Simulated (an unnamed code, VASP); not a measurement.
# Cross-check of Te2Mo between VASP and the unnamed code

One calculation is typed for both programs; each brings its own data sets. How far apart do they land? The cell is taken from a series of runs on this material, whose earlier steps may have relaxed, scaled, displaced or heated it; both programs get it as it stands.

Calculated with the unnamed code; plane waves, with VASP 6.6.1 beside it; PBEsol.

**1. The structure**

The cell holds 3 atoms: 1 Mo and 2 Te. Cell: a = 3.532 Å, b = 3.532 Å, c = 30.424 Å, α = 90.0°, β = 90.0°, γ = 120.0°. Vacuum lies along c.

**2. The unnamed code: zone-centre phonons, PBEsol**

The unnamed code runs on its PAW soft_1 files.

Second derivatives magnify differences that forces hide, and they need a tight electronic threshold.

The input, input.yaml:

```yaml
crystal:
  lattice:
    - [3.5324909119, 0.0, 0.0]
    - [-1.7662454559, 3.0592268683, 0.0]
    - [0.0, 0.0, 30.424]
  atoms:
    - { symbol: Mo, position: [0.0, 0.0, 0.328687878] }
    - { symbol: Te, position: [0.3333333333, 0.6666666667, 0.3883959742] }
    - { symbol: Te, position: [0.6666666667, 0.3333333333, 0.2689797818] }
  periodic: [true, true, false]
kpoints:
  mp_grid: { grid: [15, 15, 1] }
hamiltonian:
  xc: pbesol
  pseudopotentials: { kind: paw, paw: { folder: soft_1 }, xc_functional: pbe }
scf:
  occupations: { method: methfessel_paxton, width: 0.2 }
output:
  eigenvalues: true
phonons:
  method: dfpt
```

Run with:

```sh
dft run input.yaml --threads 4 --pin off --max-ram 16384MiB --backend cpu --events-out ev --progress --plain --runs-dir out
```

Numbers of over 12 decimals in the logs are rounded to 6 here.

What it wrote:

```text
Warning: crystal.symmetry: narrowed to the stabiliser of the run's FFT grids — unitary ops 12 → 6. A phonons.method: dfpt run fills in the rows of the dynamical matrix that it does not solve by its symmetry operations, which is exact only for operations that map its FFT grids onto themselves: filled in by any other, the frequencies could depend on the order in which like atoms are typed, or, by more than the grids' own error, on where the crystal sits among the grids' points. Excluded: 6 operations. The run can therefore solve more perturbations, solve them on more k-points, or both, and cost more. [rest of the remark cut]
Engine: dft, aarch64-unknown-linux-gnu
Pseudopotentials: kind: paw
Pseudopotential: Mo, paw, valence charge 14, recommended cutoff 420 eV (normal), soft_1/Mo.paw
Pseudopotential: Te, paw, valence charge 16, recommended cutoff 420 eV (normal), soft_1/Te.paw
Functional definition: PBEsol
  exchange = pbesol_x
  correlation = pbesol_c
Crystal: 3 atoms, lattice volume = 328.783 Å³
Basis set: ecut = 420 eV, 6371 PW (Γ), exchange–correlation on 48×48×432 points (8 copies of the dense FFT grid, shifted against one another)
Bands: 28, of which v1, the nominal top of the filled ones, is band 23 counted from 1 (22 counted from 0)
Symmetry: 12 space group operations
k-points: 64 of 225 (irreducible under 2 space group operations, time reversal used)
Non-local potential: Mo, projectors of the file, l = 0: 3, l = 1: 2, l = 2: 2, l = 3: 1
Non-local potential: Te, projectors of the file, l = 0: 2, l = 1: 2, l = 2: 2, l = 3: 1
PAW form: soft (Blöchl's): semilocal exchange-correlation on the pseudo side does not see the compensation charge
PAW frozen core: Mo, regenerated for the run's functional, and the local potential with it (the file was generated under x = pbe(κ = 0.804, μ = 0.219515), c = pbe(β = 0.066725))
PAW frozen core: Te, regenerated for the run's functional, and the local potential with it (the file was generated under x = pbe(κ = 0.804, μ = 0.219515), c = pbe(β = 0.066725))
PAW one-centre angular grid: Mo, 590 points (default); XC on 64 Gauss nodes
PAW one-centre angular grid: Te, 590 points (default); XC on 64 Gauss nodes
Initial density: superposition of atomic densities (neutral atoms: chi_scale 0, normalization atom)
Initial wavefunctions: pseudopotential atomic-orbital guess
Functional: x = pbesol(κ = 0.804, μ = 0.123457), c = pbesol(β = 0.046)
SCF iter   1: F=—  HF=-18701.673694 eV  |F-HF|=—  |Δ(HF+E_count)|=         —  Δρ=2.43e-2  dr2=2.68e0  ethr=3.10e-3  ⟨swp⟩=14.8  Hψ=13529  notcnv=0
preconditioner: auto → LDOS  [metal: Δε(μ)=0.002 eV  Ē_g=7.595 eV  σ=0.200 eV  W_gap=0.01  n_scr=18 (ndim 8)  ℏωp=8.7 eV  f_vac=0.738  D(μ)=1.24/eV (n_scr^D=8)  β→1.0]
SCF iter   2: F=—  HF=-18701.298505 eV  |F-HF|=—  |Δ(HF+E_count)|=   3.75e-1  S|Δr|=    0.00e0  Δρ=1.83e-2  dr2=1.46e0  ethr=3.10e-3  ⟨swp⟩=4.0  Hψ=4960  notcnv=0
SCF iter   3: F=—  HF=-18700.941854 eV  |F-HF|=—  |Δ(HF+E_count)|=   3.57e-1  S|Δr|=    0.00e0  Δρ=3.47e-3  dr2=5.93e-2  ethr=3.10e-3  ⟨swp⟩=4.1  Hψ=4690  notcnv=0
SCF iter   4: F=—  HF=-18700.930484 eV  |F-HF|=—  |Δ(HF+E_count)|=   1.14e-2  S|Δr|=    0.00e0  Δρ=5.85e-4  dr2=1.15e-3  ethr=1.29e-4  ⟨swp⟩=3.6  Hψ=4203  notcnv=0  defer=1
SCF iter   5: F=—  HF=-18700.930359 eV  |F-HF|=—  |Δ(HF+E_count)|=   1.25e-4  S|Δr|=    0.00e0  Δρ=1.93e-4  dr2=3.08e-4  ethr=2.49e-6  ⟨swp⟩=3.6  Hψ=4263  notcnv=0  defer=1
SCF iter   6: F=—  HF=-18700.930337 eV  |F-HF|=—  |Δ(HF+E_count)|=   2.20e-5  S|Δr|=    0.00e0  Δρ=4.64e-5  dr2=9.20e-6  ethr=6.69e-7  ⟨swp⟩=3.8  Hψ=3866  notcnv=0  defer=1
SCF iter   7: F=—  HF=-18700.930343 eV  |F-HF|=—  |Δ(HF+E_count)|=   6.48e-6  S|Δr|=    0.00e0  Δρ=1.15e-5  dr2=2.84e-7  ethr=2.00e-8  ⟨swp⟩=3.9  Hψ=4268  notcnv=0  defer=1
SCF iter   8: F=—  HF=-18700.930434 eV  |F-HF|=—  |Δ(HF+E_count)|=   9.07e-5  S|Δr|=    0.00e0  Δρ=2.12e-6  dr2=1.34e-8  ethr=6.17e-10  ⟨swp⟩=3.7  Hψ=4241  notcnv=0  defer=1
SCF iter   9: F=—  HF=-18700.930434 eV  |F-HF|=—  |Δ(HF+E_count)|=   3.46e-8  S|Δr|=    0.00e0  Δρ=4.47e-7  dr2=7.89e-10  ethr=2.92e-11  ⟨swp⟩=3.9  Hψ=4248  notcnv=0  defer=1
SCF iter  10: F=—  HF=-18700.930434 eV  |F-HF|=—  |Δ(HF+E_count)|=   3.57e-9  S|Δr|=    0.00e0  Δρ=9.78e-8  dr2=3.24e-11  ethr=1.72e-12  ⟨swp⟩=3.7  Hψ=4033  notcnv=0  defer=1
SCF iter  11: F=-18700.930434 eV  HF=-18700.930434 eV  |F-HF|=2.18e-11  |Δ(HF+E_count)|=   1.10e-9  S|Δr|=    0.00e0  Δρ=1.63e-8  dr2=1.13e-12  ethr=1.00e-12  ⟨swp⟩=16.7  Hψ=14774  notcnv=0
SCF 1 converged in 11 iterations: F = -18700.930434 eV  dr2 = 1.13e-12
  greatest PAW one-centre occupation: 0.998 electrons in one spin orbital (limit 2), on the Mo atom at site 0 (counted from 0), in its partial waves of l = 0
DFPT response loops at Γ: preconditioner auto → none (partly filled bands, converged f_vac=0.744); β = 0.50; Broyden in place of MSR1
SCF converged after 11 iterations
Stability not checked: this state was not tested for a lower state beside it, because cold or Methfessel-Paxton smearing, or corrected tetrahedra, fill the levels in a way that the test cannot read (fill_not_monotonic; see scf.lower_state_search)
Free energy (F): -18700.930434 eV
Harris-Foulkes:  -18700.930434 eV  (|F-HF|=2.18e-11)
Internal energy: -18700.933660 eV  (E = F + TS)
E sigma→0 (E₀):  -18700.931240 eV
Entropy (-TS):   0.003226 eV (1.075 meV/atom)
Fermi energy:    -4.253983 eV
--- Per-component energies (eV) ---
  E_band       = -1364.305302
  E_kinetic    = 767.197891
  E_local      = -106086.106349  (includes V_loc(G=0)·N_el)
  E_nonlocal   = 288.947691
  E_hartree    = 52521.538068
  E_xc         = -417.558650
  E_vxc        = -422.117975  (∫ρ·V_xc dr)
  E_paw        = -12342.862546  (= ΣΔE_a)
  E_vpaw       = -955.302739  (= ΣTr[D̂ρ^β])
  E_aug_tail   = 0.000218  (compensation charges beyond the density's cutoff)
  E_ewald      = 46566.951095
  E_core_change = 0.958922  (= ΣΔE_core)
  E_smearing   = 0.003226  (= −TS)
  E_closure    = -0.000000  (closes the sum)
  Σ components = -18700.930434   (vs F -18700.930434, Δ=0.00e0)
--- Band table (eV; the first three rows and the last of 64) ---
  k-point 0: bands = [... 19 lower, -6.9094, -5.4819, -5.1453, -5.1453, -3.0557, -3.0557, -0.7466, -0.7466, ... 1 higher]
  k-point 1: bands = [... 19 lower, -6.5400, -5.5133, -5.2587, -5.2338, -3.3015, -3.0189, -1.1993 (-1.1993°), -0.8551, ... 1 higher]
  k-point 2: bands = [... 19 lower, -6.3764, -5.8502, -5.4240, -5.3864, -3.6748, -2.9832, -1.9840, -1.0764, ... 1 higher]
  k-point 63: bands = [... 19 lower, -7.7960, -7.5495, -6.7330, -4.5538, -4.1736, -3.3156, -2.9439, -1.2334, ... 1 higher]
  ° read free of the cell's end (the report's vacuum.weakly_bound_levels)
--- Phonons (Γ-DFPT): 6 representative perturbations + reference, on 64 of 225 k-points (Σ response iterations 28) ---
  ASR residual: 1.110e-4 → 0.000e0 eV/Å²; symmetrization residual: 1.491e-5 eV/Å²
  The last average, over the group as it would stand without the narrowing to the FFT grids, took up to 7.374e-6 eV/Å² of the zone centre's force constants
  ASR residual per site (eV/Å²): 1.11e-4 5.42e-5 3.77e-5
  Γ frequencies (cm⁻¹): 0.00 0.00 0.00 112.37 112.37 158.48 170.27 170.27 252.33
  non-analytic LO–TO correction: not included (Born effective charges unavailable; polar crystals: no LO–TO splitting at Γ)
```

Run time: 2.3 min. Hardware: 4 threads of Arm Neoverse V1, shared host; peak memory 2.1 GiB.

The column dr2 measures how far the density is from self-consistency, as an energy; F and HF (Harris–Foulkes) agree once it is small.

[end of part 1 of 2]

[Lines on the potential files, build, host, timing and source positions are cut from VASP's logs without a mark.]

[Logs are printed without paths, hosts, clocks, repeated set-up lines and the standing remarks that a program may print on its own settings, such as how far it seeks lower states.]

[Hosts, paths, dates, database ids (printed as entryN), source tags and the programs' standing remarks are cut or masked in the printed files.]

[VASP runs that did not converge can be left out without a line of their own.]
